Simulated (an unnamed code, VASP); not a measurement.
## HfTe2: VASP beside the unnamed code

Aim: how closely do two programs agree when they are given the same cell, functional and k mesh? The cell is taken from a series of runs on this material, whose earlier steps may have relaxed, scaled, displaced or heated it; both programs get it as it stands.

Main program and level: unnamed code; plane waves, with VASP 6.6.1 beside it; PBEsol.

## Step 1: Set-up

The cell holds 3 atoms: 1 Hf and 2 Te. Its edges and angles: a = 3.880 Å, b = 3.939 Å, c = 30.424 Å, α = 90.0°, β = 90.0°, γ = 119.5°. Vacuum lies along c.

Coordinates:

```cif
data_structure
_symmetry_space_group_name_H-M 'P 1'
_symmetry_Int_Tables_number 1
_cell_length_a 3.8803
_cell_length_b 3.9386
_cell_length_c 30.4240
_cell_angle_alpha 90.000
_cell_angle_beta 90.000
_cell_angle_gamma 119.511
_cell_volume 404.65
loop_
_atom_site_label
_atom_site_type_symbol
_atom_site_fract_x
_atom_site_fract_y
_atom_site_fract_z
_atom_site_occupancy
Hf1 Hf 0.00000 0.00000 0.32869 1
Te2 Te 0.33147 0.66293 0.38663 1
Te3 Te 0.66853 0.33707 0.27075 1
```

## Step 2: unnamed code: zone-centre phonons, PBEsol

The unnamed code runs on its PAW soft_1 files.

Second derivatives magnify differences that forces hide, and they need a tight electronic threshold.

File input.yaml:

```yaml
crystal:
  lattice:
    - [3.8802843735, 0.0, 0.0]
    - [-1.9401421868, 3.4276333382, 0.0]
    - [0.0, 0.0, 30.424]
  atoms:
    - { symbol: Hf, position: [0.0, 0.0, 0.328687878] }
    - { symbol: Te, position: [0.3314655837, 0.6629311674, 0.3866295276] }
    - { symbol: Te, position: [0.6685344163, 0.3370688326, 0.2707462284] }
  periodic: [true, true, false]
kpoints:
  mp_grid: { grid: [12, 12, 1] }
hamiltonian:
  xc: pbesol
  pseudopotentials: { kind: paw, paw: { folder: soft_1 }, xc_functional: pbe }
scf:
  occupations: { method: methfessel_paxton, width: 0.2 }
output:
  eigenvalues: true
phonons:
  method: dfpt
```

The run is started by

```console
$ dft run input.yaml --threads 4 --pin off --max-ram 16384MiB --backend cpu --events-out ev --progress --plain --runs-dir out
```

Numbers of over 12 decimals in the logs are rounded to 6 here.

Log:

```text
Warning: crystal.symmetry: narrowed to the stabiliser of the run's FFT grids — unitary ops 4 → 2. A phonons.method: dfpt run fills in the rows of the dynamical matrix that it does not solve by its symmetry operations, which is exact only for operations that map its FFT grids onto themselves: filled in by any other, the frequencies could depend on the order in which like atoms are typed, or, by more than the grids' own error, on where the crystal sits among the grids' points. Excluded: 2 operations. The run can therefore solve more perturbations, solve them on more k-points, or both, and cost more. [rest of the remark cut]
Engine: dft, aarch64-unknown-linux-gnu
Pseudopotentials: kind: paw
Pseudopotential: Hf, paw, valence charge 26, recommended cutoff 420 eV (normal), soft_1/Hf.paw
Pseudopotential: Te, paw, valence charge 16, recommended cutoff 420 eV (normal), soft_1/Te.paw
Functional definition: PBEsol
  exchange = pbesol_x
  correlation = pbesol_c
Crystal: 3 atoms, lattice volume = 404.645 Å³
Basis set: ecut = 420 eV, 8017 PW (Γ), exchange–correlation on 54×54×432 points (8 copies of the dense FFT grid, shifted against one another)
Bands: 35, of which v1, the nominal top of the filled ones, is band 29 counted from 1 (28 counted from 0)
Symmetry: 4 space group operations
k-points: 43 of 144 (irreducible under 2 space group operations, time reversal used)
Non-local potential: Hf, projectors of the file, l = 0: 3, l = 1: 2, l = 2: 2, l = 3: 3
Non-local potential: Te, projectors of the file, l = 0: 2, l = 1: 2, l = 2: 2, l = 3: 1
PAW form: soft (Blöchl's): semilocal exchange-correlation on the pseudo side does not see the compensation charge
PAW frozen core: Hf, regenerated for the run's functional, and the local potential with it (the file was generated under x = pbe(κ = 0.804, μ = 0.219515), c = pbe(β = 0.066725))
PAW frozen core: Te, regenerated for the run's functional, and the local potential with it (the file was generated under x = pbe(κ = 0.804, μ = 0.219515), c = pbe(β = 0.066725))
PAW one-centre angular grid: Hf, 590 points (default); XC on 64 Gauss nodes
PAW one-centre angular grid: Te, 590 points (default); XC on 64 Gauss nodes
Initial density: superposition of atomic densities (neutral atoms: chi_scale 0, normalization atom)
Initial wavefunctions: pseudopotential atomic-orbital guess
Functional: x = pbesol(κ = 0.804, μ = 0.123457), c = pbesol(β = 0.046)
iter 1 solved again at ethr=1.79e-3 eV; its pass at ethr=3.10e-3 eV (dr2=1.04e0 eV) is discarded
SCF iter   1: F=—  HF=-29404.600097 eV  |F-HF|=—  |Δ(HF+E_count)|=         —  Δρ=1.34e-2  dr2=1.05e0  ethr=1.79e-3  ⟨swp⟩=1.3  Hψ=11068  notcnv=0
preconditioner: auto → LDOS  [metal: Δε(μ)=0.049 eV  Ē_g=11.148 eV  σ=0.200 eV  W_gap=0.20  n_scr=60 (ndim 8)  ℏωp=10.1 eV  f_vac=0.750  D(μ)=0.69/eV (n_scr^D=4)  β→1.0]
SCF iter   2: F=—  HF=-29404.555694 eV  |F-HF|=—  |Δ(HF+E_count)|=   4.44e-2  S|Δr|=    0.00e0  Δρ=8.91e-3  dr2=7.34e-1  ethr=1.79e-3  ⟨swp⟩=4.1  Hψ=4351  notcnv=0  defer=20
SCF iter   3: F=—  HF=-29404.335336 eV  |F-HF|=—  |Δ(HF+E_count)|=   2.20e-1  S|Δr|=    0.00e0  Δρ=2.73e-3  dr2=7.10e-2  ethr=1.27e-3  ⟨swp⟩=3.5  Hψ=3722  notcnv=0  defer=32
SCF iter   4: F=—  HF=-29404.309909 eV  |F-HF|=—  |Δ(HF+E_count)|=   2.54e-2  S|Δr|=    0.00e0  Δρ=8.56e-4  dr2=3.27e-3  ethr=1.22e-4  ⟨swp⟩=3.3  Hψ=3306  notcnv=0  defer=31
SCF iter   5: F=—  HF=-29404.310038 eV  |F-HF|=—  |Δ(HF+E_count)|=   1.29e-4  S|Δr|=    0.00e0  Δρ=2.48e-4  dr2=4.45e-4  ethr=5.64e-6  ⟨swp⟩=2.9  Hψ=3045  notcnv=0  defer=31
SCF iter   6: F=—  HF=-29404.309892 eV  |F-HF|=—  |Δ(HF+E_count)|=   1.45e-4  S|Δr|=    0.00e0  Δρ=9.55e-5  dr2=2.46e-5  ethr=7.68e-7  ⟨swp⟩=3.0  Hψ=3288  notcnv=0  defer=31
SCF iter   7: F=—  HF=-29404.309903 eV  |F-HF|=—  |Δ(HF+E_count)|=   1.07e-5  S|Δr|=    0.00e0  Δρ=3.37e-5  dr2=1.95e-6  ethr=4.24e-8  ⟨swp⟩=3.5  Hψ=3482  notcnv=0  defer=31
SCF iter   8: F=—  HF=-29404.309991 eV  |F-HF|=—  |Δ(HF+E_count)|=   8.85e-5  S|Δr|=    0.00e0  Δρ=3.54e-6  dr2=5.10e-8  ethr=3.37e-9  ⟨swp⟩=3.5  Hψ=3434  notcnv=0  defer=31
SCF iter   9: F=—  HF=-29404.309992 eV  |F-HF|=—  |Δ(HF+E_count)|=   2.50e-7  S|Δr|=    0.00e0  Δρ=7.45e-7  dr2=1.48e-9  ethr=8.80e-11  ⟨swp⟩=3.4  Hψ=2748  notcnv=0  defer=31
SCF iter  10: F=—  HF=-29404.309992 eV  |F-HF|=—  |Δ(HF+E_count)|=   3.06e-8  S|Δr|=    0.00e0  Δρ=1.38e-7  dr2=8.24e-11  ethr=2.55e-12  ⟨swp⟩=3.4  Hψ=3387  notcnv=0  defer=31
SCF iter  11: F=-29404.309992 eV  HF=-29404.309992 eV  |F-HF|=8.04e-10  |Δ(HF+E_count)|=   1.40e-9  S|Δr|=    0.00e0  Δρ=4.57e-8  dr2=5.90e-12  ethr=1.00e-12  ⟨swp⟩=22.5  Hψ=12329  notcnv=0
SCF 1 converged in 11 iterations: F = -29404.309992 eV  dr2 = 5.90e-12
  greatest PAW one-centre occupation: 0.998 electrons in one spin orbital (limit 2), on the Hf atom at site 0 (counted from 0), in its partial waves of l = 3
DFPT response loops at Γ: preconditioner auto → none (partly filled bands, converged f_vac=0.757); β = 0.50; Broyden in place of MSR1
SCF converged after 11 iterations
Stability not checked: this state was not tested for a lower state beside it, because cold or Methfessel-Paxton smearing, or corrected tetrahedra, fill the levels in a way that the test cannot read (fill_not_monotonic; see scf.lower_state_search)
Free energy (F): -29404.309992 eV
Harris-Foulkes:  -29404.309992 eV  (|F-HF|=8.04e-10)
Internal energy: -29404.306653 eV  (E = F + TS)
E sigma→0 (E₀):  -29404.309157 eV
Entropy (-TS):   -0.003339 eV (-1.113 meV/atom)
Fermi energy:    -4.786771 eV
--- Per-component energies (eV) ---
  E_band       = -1570.541839
  E_kinetic    = 751.493423
  E_local      = -147747.149603  (includes V_loc(G=0)·N_el)
  E_nonlocal   = 204.827466
  E_hartree    = 73267.370158
  E_xc         = -506.054206
  E_vxc        = -456.432044  (∫ρ·V_xc dr)
  E_paw        = -16765.742680  (= ΣΔE_a)
  E_vpaw       = -858.021716  (= ΣTr[D̂ρ^β])
  E_aug_tail   = 0.000272  (compensation charges beyond the density's cutoff)
  E_ewald      = 61388.947839
  E_core_change = 2.000679  (= ΣΔE_core)
  E_smearing   = -0.003339  (= −TS)
  E_closure    = 0.000000  (closes the sum)
  Σ components = -29404.309992   (vs F -29404.309992, Δ=0.00e0)
--- Band table (eV; the first three rows and the last of 43) ---
  k-point 0: bands = [... 25 lower, -6.7515, -6.2409, -4.4053, -4.2605, -3.9194, -3.8027, -3.7755, -0.8666 (-0.8671°), ... 2 higher]
  k-point 1: bands = [... 25 lower, -6.7270, -6.0105, -5.2513, -4.6648, -3.9382, -3.3712, -3.3703, -1.0689 (-1.0689°), ... 2 higher]
  k-point 2: bands = [... 25 lower, -6.6765, -6.4571, -5.8113, -5.1530, -4.1498, -2.9720, -2.8994, -1.5185 (-1.5185°), ... 2 higher]
  k-point 42: bands = [... 25 lower, -7.6576, -7.3116, -7.2565, -6.5724, -3.3708, -3.0993, -2.1126, -1.5661, ... 2 higher]
  ° read free of the cell's end (the report's vacuum.weakly_bound_levels)
--- Phonons (Γ-DFPT): 9 representative perturbations + reference, on 43 of 144 k-points (Σ response iterations 40) ---
  ASR residual: 1.524e-4 → 0.000e0 eV/Å²; symmetrization residual: 2.555e-5 eV/Å²
  The last average, over the group as it would stand without the narrowing to the FFT grids, took up to 4.354e-5 eV/Å² of the zone centre's force constants
  ASR residual per site (eV/Å²): 1.11e-4 1.05e-4 1.52e-4
  Γ frequencies (cm⁻¹): 0.00 0.00 0.00 97.31 99.96 101.17 101.36 139.86 179.52
  non-analytic LO–TO correction: not included (Born effective charges unavailable; polar crystals: no LO–TO splitting at Γ)
```

Elapsed: 3.4 min, on 4 threads of Arm Neoverse V1, shared host; peak memory 2.2 GiB.

Reading the cycles: dr2 is the Hartree energy of the density residual (eV), the measure of convergence; HF is the Harris–Foulkes estimate of the energy, which meets the free energy F at convergence.

[end of part 1 of 2]

[Lines on the potential files, build, host, timing and source positions are cut from VASP's logs without a mark.]

[Logs are printed without paths, hosts, clocks, repeated set-up lines and the standing remarks that a program may print on its own settings, such as how far it seeks lower states.]

[Hosts, paths, dates, database ids (printed as entryN), source tags and the programs' standing remarks are cut or masked in the printed files.]

[VASP runs that did not converge can be left out without a line of their own.]
